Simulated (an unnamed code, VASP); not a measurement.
## Two plane-wave programs on Al5Cu

```
Al Cu
1.0
     2.79100    0.00000    0.00000
    -1.39550    2.41708    0.00000
     0.00000    0.00000   13.47124
Al Cu
5 1
Direct
  0.33333 0.66667 0.33333
  0.33333 0.66667 0.66667
  0.66667 0.33333 0.16667
  0.66667 0.33333 0.50000
  0.66667 0.33333 0.83333
  0.33333 0.66667 0.00000
```

Alike in both runs: task relaxation of cell and atoms; functional PBE; k mesh 6 × 6 × 2; occupations gaussian, width 0.1 eV; no spin polarisation.

|  | VASP | unnamed code |
| --- | --- | --- |
| version | VASP 6.6.1 | unnamed code |
| potentials or method | VASP PAW PBE potentials, release 64 (Al, Cu) | scalar-relativistic, plane waves, PAW |
| plane-wave cutoff (eV) | 600 | 420 |
| valence electrons in the cell | 26 | 34 |

```csv
,VASP,unnamed code,unnamed code less VASP
"gap on the k mesh at the Fermi level, each at its own relaxed structure (eV)",none,none,-
relaxed volume (Å³/atom),15.83,15.77,-0.059
relaxed length of the cell vector where the two differ most in proportion (Å),2.837,2.832,-0.0047
```

A gap of «none» marks a metal or a gap that the smearing closes. VASP's potentials hold 26 valence electrons a cell and the unnamed code's 34, so a difference there can come from the potentials and not from the codes.

The k mesh is coarse, so the values compare programs but aren't converged. Noted on VASP's run: too few bands were computed for a metal, which may touch its energy and stress.

Cost of the runs:

|  | VASP | unnamed code |
| --- | --- | --- |
| wall time | not given | 11 s |
| run on | 1 core | 1 thread |
| processor | Intel Xeon Platinum 8259CL (Skylake/Cascade Lake) | Arm Neoverse V2 |
| launch command | `mpirun -np 1 vasp_std > vasp.out` | `dft run input.yaml --threads 1 --pin off --max-ram 2560MiB --backend cpu --events-out ev --progress --plain --runs-dir out` |

Each time is that of a single run on a host shared with other jobs, which can slow it. The unnamed code's time covers its whole relaxation, of 4 steps. The unnamed code was a development build.

Follow-up:

There is a warning in the output of the VASP run above:

```
Your highest band is occupied at some k-points! Unless you are
performing a calculation for an insulator or semiconductor, without
unoccupied bands, you have included TOO FEW BANDS!! Please increase
the parameter NBANDS in file INCAR to ensure that the highest band
is unoccupied at all k-points. It is always recommended to include
a few unoccupied bands to accelerate the convergence of
molecular-dynamics runs (even for insulators or semiconductors),
since the presence of unoccupied bands improves wavefunction
prediction and helps to suppress 'band-crossings'.
```

With 17 bands the highest one wasn't always empty. A run without an empty band can't tell whether further states should be occupied, and if they should, its results are off.

The run was repeated with this line in the INCAR, all else as before:

```
NBANDS = 24
```

The warning no longer appears.

|  | first run | second run |
| --- | --- | --- |
| relaxed volume per atom (Å³) | 15.83 | 15.85 |
| relaxed length of the first cell vector (Å) | 2.837 | 2.836 |

Here the values hardly move, which could only be known by checking.

Both runs used VASP 6.6.1, the later one in a build with local bug fixes.
